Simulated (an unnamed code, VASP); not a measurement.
## Two plane-wave programs on AgOs2

The input INCAR:

```
SYSTEM = AgOs2
PREC     = Accurate       ! precision mode
ENCUT    = 600            ! plane-wave cutoff, eV
EDIFF    = 1E-6           ! SCF threshold, eV
ISMEAR   = 0              ! smearing method
SIGMA    = 0.1            ! smearing width, eV
LREAL    = .FALSE.        ! projectors in reciprocal space
LASPH    = .TRUE.         ! aspherical terms in the spheres
NELM     = 80             ! most SCF steps
ALGO     = Fast           ! electronic algorithm
ISIF     = 3              ! what is computed and relaxed
LWAVE    = .FALSE.        ! write WAVECAR
LCHARG   = .FALSE.        ! write CHGCAR
GGA      = PE             ! functional
IBRION   = 2              ! ionic algorithm
NSW      = 90             ! ionic steps
EDIFFG   = -0.04          ! ionic threshold
```

File KPOINTS:

```
Automatic mesh
0
G
  4 4 4
  0 0 0
```

The input POSCAR:

```
AgOs2
1.0
    4.0920310489      0.0000000000      0.0000000000
    0.0000000000      4.0920310489      0.0000000000
    0.0000000000      0.0000000000      5.8909498457
Ag Os
2 4
Direct
    0.0000000000      0.0000000000      0.0000000000
    0.5000000000      0.5000000000      0.5000000000
    0.0000000000      0.5000000000      0.2030000000
    0.0000000000      0.5000000000      0.7030000000
    0.5000000000      0.0000000000      0.2970000000
    0.5000000000      0.0000000000      0.7970000000
```

Input for the unnamed code:

```yaml
crystal:
  lattice:
    - [4.0920310489, 0.0, 0.0]
    - [0.0, 4.0920310489, 0.0]
    - [0.0, 0.0, 5.8909498457]
  atoms:
    - { symbol: Ag, position: [0.0, 0.0, 0.0] }
    - { symbol: Ag, position: [0.5, 0.5, 0.5] }
    - { symbol: Os, position: [0.0, 0.5, 0.203] }
    - { symbol: Os, position: [0.0, 0.5, 0.703] }
    - { symbol: Os, position: [0.5, 0.0, 0.297] }
    - { symbol: Os, position: [0.5, 0.0, 0.797] }
basis:
  ecutwfc: 420
kpoints:
  mp_grid: { grid: [4, 4, 4] }
hamiltonian:
  xc: pbe
scf:
  occupations: { method: gaussian, width: 0.1 }
  lower_state_search: "off"
output:
  forces: true
  stress: true
  eigenvalues: true
relax:
  adjacent_minimum: "off"
  f_tol: 0.04
  max_steps: 70
  cell: { stress_tol: 0.4 }
```

Alike in both runs: task relaxation of cell and atoms; functional PBE; k mesh 4 × 4 × 4; occupations gaussian, width 0.1 eV; no spin polarisation.

```csv
,VASP,unnamed code
version,VASP 6.6.1,unnamed code
potentials or method,"VASP PAW PBE potentials, release 64 (Ag, Os), cutoff 600 eV","scalar-relativistic, plane waves, PAW"
valence electrons in the cell,54,102
```

|  | VASP | unnamed code | unnamed code less VASP |
| --- | --- | --- | --- |
| gap on the k mesh at the Fermi level, each at its own relaxed structure (eV) | none | none | - |
| relaxed volume (Å³/atom) | 18.34 | 18.37 | +0.031 |
| relaxed length of the cell vector where the two differ most in proportion (Å) | 4.876 | 4.879 | +0.0031 |

A gap of «none» marks a metal or a gap that the smearing closes. VASP's potentials hold 54 valence electrons a cell and the unnamed code's 102, so a difference there can come from the potentials and not from the codes.

The k mesh is coarse, so the values compare programs but aren't converged. Neither program's run includes spin-orbit coupling. Noted on VASP's run: too few bands were computed for a metal, which may touch its energy and stress.

How long it took:

|  | unnamed code | VASP |
| --- | --- | --- |
| wall time | 111 s | not given |
| run on | 1 thread | 1 core |
| processor | Arm Neoverse V1 | AMD EPYC 7R13 (Zen 3) |
| launch command | `dft run input.yaml --threads 1 --pin off --max-ram 2560MiB --backend cpu --events-out ev --progress --plain --runs-dir out` | `mpirun -np 1 vasp_std > vasp.out` |

Each time is that of a single run on a host shared with other jobs, which can slow it. The unnamed code's time covers its whole relaxation, of 14 steps. The unnamed code was a development build. These times show the scale of the cost.

Refining the calculation:

There is a warning in the output of the VASP run above:

```
Your highest band is occupied at some k-points! Unless you are
performing a calculation for an insulator or semiconductor, without
unoccupied bands, you have included TOO FEW BANDS!! Please increase
the parameter NBANDS in file INCAR to ensure that the highest band
is unoccupied at all k-points. It is always recommended to include
a few unoccupied bands to accelerate the convergence of
molecular-dynamics runs (even for insulators or semiconductors),
since the presence of unoccupied bands improves wavefunction
prediction and helps to suppress 'band-crossings'.
```

With 32 bands the highest one wasn't always empty. A run without an empty band can't tell whether further states should be occupied, and if they should, its results are off.

The run was repeated with this line in the INCAR, all else as before:

```
NBANDS = 45
```

The warning no longer appears.

|  | first run | second run |
| --- | --- | --- |
| relaxed volume per atom (Å³) | 18.34 | 18.34 |
| relaxed length of the third cell vector (Å) | 4.876 | 4.876 |

Here the values hardly move, which could only be known by checking.

Both runs used VASP 6.6.1, the later one in a build with local bug fixes.
